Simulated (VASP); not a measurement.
# MgO (Immm) in VASP: notebook

MgO is run at these levels: LDA; tasks: single point.

All numbers are computed with VASP 6.6.1; they aren't measurements. Logs are shortened: lines on timing, memory, paths and dates and some standing lists are left out, and cuts for length are marked.

## 1. The cell of the first run

Symmetry: Immm, No. 71, orthorhombic system. The conventional cell has a = 2.963 Å, b = 3.076 Å, c = 4.270 Å, α = 90.00°, β = 90.00°, γ = 90.00°. Mg (site symmetry mmm) has 6 O at 2.14 Å within 2.8 Å. O (site symmetry mmm) has 6 Mg at 2.14 Å within 2.8 Å.

## 2. Single point, LDA (strain +0.0375 x Voigt [0, 0, 0, 0, 0, 1])

INCAR reads:

```
SYSTEM = MgO
PREC     = Accurate       ! precision mode
ENCUT    = 520            ! plane-wave cutoff, eV
EDIFF    = 1E-7           ! SCF threshold, eV
ISMEAR   = 0              ! smearing method
SIGMA    = 0.05           ! smearing width, eV
LREAL    = .FALSE.        ! projectors in reciprocal space
LASPH    = .TRUE.         ! aspherical terms in the spheres
NELM     = 60             ! most SCF steps
ALGO     = Normal         ! electronic algorithm
ISIF     = 2              ! what is computed and relaxed
LWAVE    = .FALSE.        ! write WAVECAR
LCHARG   = .TRUE.         ! write CHGCAR
GGA      = CA             ! functional
LELF     = .TRUE.         ! ELF
LVHAR    = .TRUE.       
NBANDS   = 11             ! bands
```

KPOINTS reads:

```
regular mesh
0
G
  10 10 10
  0 0 0
```

POSCAR reads:

```
MgO
1.0
    0.0400340625      2.1351500000      2.1351500000
    2.1351500000      0.0400340625      2.1351500000
    2.1751840625      2.1751840625      0.0000000000
Mg O
1 1
Direct
    0.0000000000      0.0000000000      0.0000000000
    0.5000000000      0.5000000000      0.5000000000
```

Potentials or basis: VASP PAW LDA potentials, release 64 (Mg, O).

Launch:

```sh
$ cat potpaw_LDA.64/Mg/POTCAR potpaw_LDA.64/O/POTCAR > POTCAR
$ mpirun -np 1 vasp_std > vasp.out
```

OUTCAR:

```text
SYSTEM = MgO
   PREC = Accurate
   ENCUT = 520
   EDIFF = 1E-7
   ISMEAR = 0
   LREAL = .FALSE.
   LASPH = .TRUE.
   NELM = 60
   ISIF = 2
   GGA = CA

 ion  position               nearest neighbor table
   1  0.000  0.000  0.000-   2 2.14   2 2.14   2 2.14   2 2.14   2 2.14   2 2.14
   2  0.500  0.500  0.500-   1 2.14   1 2.14   1 2.14   1 2.14   1 2.14   1 2.14

  LATTYP: Found a body centered orthorhombic cell.
 ALAT       =     2.9629413736
 B/A-ratio  =     1.0382165605
 C/A-ratio  =     1.4412367515

  Lattice vectors:

 A1 = (   2.1351500000,   0.0400340625,  -2.1351500000)
 A2 = (  -2.1351500000,  -0.0400340625,  -2.1351500000)
 A3 = (   0.0400340625,   2.1351500000,   2.1351500000)

Analysis of symmetry for initial positions (statically):
=====================================================================
 Subroutine PRICEL returns:
 Original cell was already a primitive cell.

 Routine SETGRP: Setting up the symmetry group for a
 body centered orthorhombic supercell.

 Subroutine GETGRP returns: Found  8 space group operations
 (whereof  8 operations were pure point group operations)
 out of a pool of  8 trial point group operations.

The static configuration has the point symmetry D_2h.

Analysis of symmetry for dynamics (positions and initial velocities):
=====================================================================
 Subroutine PRICEL returns:
 Original cell was already a primitive cell.

 Routine SETGRP: Setting up the symmetry group for a
 body centered orthorhombic supercell.

 Subroutine GETGRP returns: Found  8 space group operations
 (whereof  8 operations were pure point group operations)
 out of a pool of  8 trial point group operations.

The dynamic configuration has the point symmetry D_2h.

 Subroutine INISYM returns: Found  8 space group operations
 (whereof  8 operations are pure point group operations),
 and found     1 'primitive' translations

----------------------------------------------------------------------------------------

                                     Primitive cell

  volume of cell :      19.4609

  direct lattice vectors                    reciprocal lattice vectors
     0.040034063  2.135150000  2.135150000    -0.238650278  0.238650278  0.234175585
     2.135150000  0.040034063  2.135150000     0.238650278 -0.238650278  0.234175585
     2.175184063  2.175184063  0.000000000     0.229865605  0.229865605 -0.234175585

  length of vectors
     3.019823467  3.019823467  3.076174802     0.410787189  0.410787189  0.400642730

  position of ions in fractional coordinates (direct lattice)
     0.000000000  0.000000000  0.000000000
     0.500000000  0.500000000  0.500000000

  ion indices of the primitive-cell ions
   primitive index   ion index
                 1           1
                 2           2

----------------------------------------------------------------------------------------

 KPOINTS: regular mesh

Automatic generation of k-mesh.
 Grid dimensions read from file:
 generate k-points for:   10   10   10

 Generating k-lattice:

  Cartesian coordinates                     Fractional coordinates (reciprocal lattice)
    -0.023865028  0.023865028  0.023417558     0.100000000  0.000000000  0.000000000
     0.023865028 -0.023865028  0.023417558     0.000000000  0.100000000  0.000000000
     0.022986560  0.022986560 -0.023417558     0.000000000  0.000000000  0.100000000

  Length of vectors
     0.041078719  0.041078719  0.040064273

  Shift w.r.t. Gamma in fractional coordinates (k-lattice)
     0.000000000  0.000000000  0.000000000

 Subroutine IBZKPT returns following result:
 ===========================================

 Found    171 irreducible k-points:

 Following reciprocal coordinates:
            Coordinates               Weight
  0.000000  0.000000  0.000000      1.000000
  0.100000 -0.000000  0.000000      4.000000
  0.200000 -0.000000  0.000000      4.000000
  0.300000 -0.000000  0.000000      4.000000
  0.400000 -0.000000  0.000000      4.000000
  0.500000  0.000000  0.000000      2.000000
[... 16 lines left out ...]
  0.300000  0.300000  0.000000      2.000000
  0.400000  0.300000  0.000000      4.000000
 [... further k-points ...]
   k-points           NKPTS =    171   k-points in BZ     NKDIM =    171   number of bands    NBANDS=     11
   number of dos      NEDOS =    301   number of ions     NIONS =      2
   total plane-waves  NPLWV =  13824
   dimension x,y,z NGX =    24 NGY =   24 NGZ =   24
   dimension x,y,z NGXF=    48 NGYF=   48 NGZF=   48
   ions per type =               1   1
   NGX,Y,Z   is equivalent  to a cutoff of  13.21, 13.21, 12.97 a.u.
   NGXF,Y,Z  is equivalent  to a cutoff of  26.42, 26.42, 25.94 a.u.
 SYSTEM =  MgO
   PREC   = accura    normal or accurate (medium, high low for compatibility)
   ISTART =      0    job   : 0-new  1-cont  2-samecut
   ICHARG =      2    charge: 1-file 2-atom 10-const
   ISPIN  =      1    spin polarized calculation?
   LNONCOLLINEAR =      F non collinear calculations
   LSORBIT =      F    spin-orbit coupling
   LASPH  =      T    aspherical Exc in radial PAW
   ENCUT  =  520.0 eV  38.22 Ry    6.18 a.u.   5.61  5.61  5.72*2*pi/ulx,y,z
   NELM   =     60;   NELMIN=  2; NELMDL= -5     # of ELM steps
   EDIFF  = 0.1E-06   stopping-criterion for ELM
   LREAL  =      F    real-space projection
   EDIFFG = 0.1E-05   stopping-criterion for IOM
   NSW    =      0    number of steps for IOM
   IBRION =     -1    ionic relax: 0-MD 1-quasi-New 2-CG
   NFREE  =      0    steps in history (QN), initial steepest desc. (CG)
   ISIF   =      2    stress and relaxation
   ISYM   =      2    0-nonsym 1-usesym 2-fastsym
   POTIM  = 0.5000    time-step for ionic-motion
   TEBEG  =    0.0;   TEEND  =   0.0 temperature during run
   PSTRESS=    0.0 pullay stress
   NELECT =       8.0000    total number of electrons
   NUPDOWN=      -1.0000    fix difference up-down
   EMIN   =  10.00;   EMAX   =-10.00  energy-range for DOS
   EFERMI =   0.00;   METHOD = LEGACY
   ISMEAR =     0;   SIGMA  =   0.05  broadening in eV -4-tet -1-fermi 0-gaus
   EFERMI_NEDOS =   21; number of points for ismear=-14 and -15
   IALGO  =     38    algorithm
   IMIX   =      4    mixing-type and parameters
     AMIX     =   0.40;   BMIX     =  1.00
     AMIX_MAG =   1.60;   BMIX_MAG =  1.00
  volume/ion in A,a.u.               =       9.73        65.66
  Fermi-wavevector in a.u.,A,eV,Ry     =   1.217262  2.300291 20.160111  1.481726
  Thomas-Fermi vector in A             =   2.352588
   LORBIT       =      0    0 simple, 1 ext, 2 COOP (PROOUT), +10 PAW based schemes
   GGA     = CA    functional components
   LHFCALC =     F    Hartree Fock is set to
   AEXX    =    0.0000 exact exchange contribution
   IVDW    =     0    specifies the selected vdW correction
   LEPSILON=     F    determine dielectric tensor
   LRPA    =     F    only Hartree local field effects (RPA)
 non-spin polarized calculation
 Gauss-broadening in eV      SIGMA  =   0.05
  energy-cutoff  :      520.00
  volume of cell :       19.46
 maximum number of plane-waves:       541
   NGX = 11   NGY = 11   NGZ = 11

 number of electron       8.0000002 magnetization

 Free energy of the ion-electron system (eV)
  ---------------------------------------------------
  ext. energy  EPLUGINS =         0.00000000
  ---------------------------------------------------
  free energy    TOTEN  =       -13.36226606 eV

  energy without entropy =      -13.36226606  energy(sigma->0) =      -13.36226606

 E-fermi :   2.9319     XC(G=0): -11.3966

 val. band max:        2.7233693314   @ k =   0.0000   0.0000   0.0000
 cond. band min:       6.8331650150   @ k =   0.0000   0.0000   0.0000
 fundamental gap:      4.1097956836
 Fermi energy:         2.9318533083

 k-point     1 :       0.0000    0.0000    0.0000
  band No.  band energies     occupation
      1     -14.2123      2.00000
      2       2.4470      2.00000
      3       2.5767      2.00000
      4       2.7234      2.00000
      5       6.8332      0.00000
      6      17.3622      0.00000
      7      17.9009      0.00000
      8      18.4228      0.00000
      9      21.7660      0.00000
     10      23.3981      0.00000
     11      23.4217      0.00000

 k-point     2 :       0.1000   -0.0000    0.0000
  band No.  band energies     occupation
      1     -14.1060      2.00000
      2       2.0105      2.00000
      3       2.3815      2.00000
      4       2.5614      2.00000
      5       7.4661      0.00000
      6      16.8776      0.00000
      7      17.5987      0.00000
      8      18.3055      0.00000
      9      22.4484      0.00000
     10      22.5856      0.00000
     11      23.3367      0.00000

 k-point     3 :       0.2000   -0.0000    0.0000
  band No.  band energies     occupation
      1     -13.8132      2.00000
      2       0.7137      2.00000
      3       2.2159      2.00000
      4       2.3796      2.00000
      5       8.6360      0.00000
      6      15.3076      0.00000
      7      18.0665      0.00000
      8      18.6284      0.00000
      9      21.6098      0.00000
     10      22.0197      0.00000
     11      23.7570      0.00000

 k-point     4 :       0.3000   -0.0000    0.0000
  band No.  band energies     occupation
      1     -13.4176      2.00000
      2      -0.5768      2.00000
      3       2.0216      2.00000
      4       2.1722      2.00000
      5       9.5378      0.00000
      6      14.5574      0.00000
      7      18.1351      0.00000
      8      18.5300      0.00000
      9      21.9904      0.00000
     10      22.6286      0.00000
     11      23.1381      0.00000
[... 239 lines left out ...]
 k-point    22 :      -0.2000    0.2000    0.0000
  band No.  band energies     occupation
      1     -13.2905      2.00000
      2      -0.4358      2.00000
      3       1.3390      2.00000
      4       2.0294      2.00000
      5      10.4703      0.00000
      6      14.0620      0.00000
      7      16.8625      0.00000
      8      19.1617      0.00000
      9      20.0655      0.00000
     10      23.4942      0.00000
     11      26.0284      0.00000

 k-point    23 :       0.3000    0.3000    0.0000
  band No.  band energies     occupation
      1     -13.2480      2.00000
      2      -0.5093      2.00000
      3       1.4723      2.00000
      4       1.8705      2.00000
      5      10.8202      0.00000
      6      12.7397      0.00000
      7      16.2866      0.00000
      8      19.3305      0.00000
      9      20.1338      0.00000
     10      25.9957      0.00000
     11      28.7955      0.00000

 k-point    24 :       0.4000    0.3000    0.0000
  band No.  band energies     occupation
      1     -13.0025      2.00000
      2      -0.9024      2.00000
      3       1.3240      2.00000
      4       1.4875      2.00000
      5      11.3533      0.00000
      6      12.6526      0.00000
      7      15.4864      0.00000
      8      19.5397      0.00000
      9      20.5033      0.00000
     10      26.6060      0.00000
     11      28.4737      0.00000

 [... further k-points ...]
[... 5 lines left out ...]
  --------------------------------------------------------------------------------------
  -------------------------------------------------------------------------------------
  Total       -1.5919669     -1.5919669     -1.6249073     -0.6475226      0.0000000      0.0000000
  in kB     -131.0636228   -131.0636228   -133.7755362    -53.3093067      0.0000000      0.0000000
  external PRESSURE =    -131.9675939 kB  Pullay stress =       0.0000000 kB

 VOLUME and BASIS-vectors are now :
 -----------------------------------------------------------------------------
  energy-cutoff  :      520.00
  volume of cell :       19.46
      direct lattice vectors                 reciprocal lattice vectors
     0.040034063  2.135150000  2.135150000    -0.238650278  0.238650278  0.234175585
     2.135150000  0.040034063  2.135150000     0.238650278 -0.238650278  0.234175585
     2.175184063  2.175184063  0.000000000     0.229865605  0.229865605 -0.234175585

 POSITION                                       TOTAL-FORCE (eV/Angst)
 -----------------------------------------------------------------------------------
      0.00000      0.00000      0.00000         0.000000      0.000000      0.000000
      2.17518      2.17518      2.13515        -0.000000     -0.000000     -0.000000
 -----------------------------------------------------------------------------------
    total drift:                               -0.000000     -0.000000      0.000000

  FREE ENERGIE OF THE ION-ELECTRON SYSTEM (eV)
  ---------------------------------------------------
  free  energy   TOTEN  =       -13.3622660627 eV

  energy  without entropy=      -13.3622660627  energy(sigma->0) =      -13.36226606
```

It took 17 s on 1 thread of AMD EPYC 9R45 (Zen 5), shared host; peak memory 0.13 GiB.

Results:

* Free energy: -13.3623 eV
* Pressure: -13.2 GPa
* Band gap on the k mesh: 4.11 eV, direct

Stress tensor (GPa, compression positive):
```
-13.11  -5.33   0.00
 -5.33 -13.11   0.00
  0.00   0.00 -13.38
```

Levels at points of the mesh, in eV from the valence-band top:
| k point | band 1 | band 2 | band 3 | band 4 | band 5 | band 6 | band 7 | band 8 | band 9 |
| --- | --- | --- | --- | --- | --- | --- | --- | --- | --- |
| (0.00, 0.00, 0.00) | -16.94 | -0.28 | -0.15 | 0.00 | 4.11 | 14.64 | 15.18 | 15.70 | 19.04 |
| (0.50, 0.00, 0.00) | -15.64 | -4.59 | -0.91 | -0.77 | 7.21 | 11.99 | 15.02 | 15.37 | 19.64 |
| (0.50, 0.50, 0.00) | -15.43 | -4.13 | -1.68 | -1.23 | 8.43 | 9.42 | 12.32 | 17.53 | 18.26 |
| (0.00, 0.00, 0.50) | -15.73 | -4.73 | -0.76 | -0.60 | 7.45 | 11.59 | 15.54 | 15.89 | 19.98 |
| (0.50, 0.00, 0.50) | -15.43 | -4.13 | -1.46 | -1.46 | 8.71 | 9.12 | 12.30 | 17.88 | 17.90 |

Caveat: the cell differs from its parent crystal (strain +0.0375 x Voigt [0, 0, 0, 0, 0, 1]).

[end of part 1 of 2]
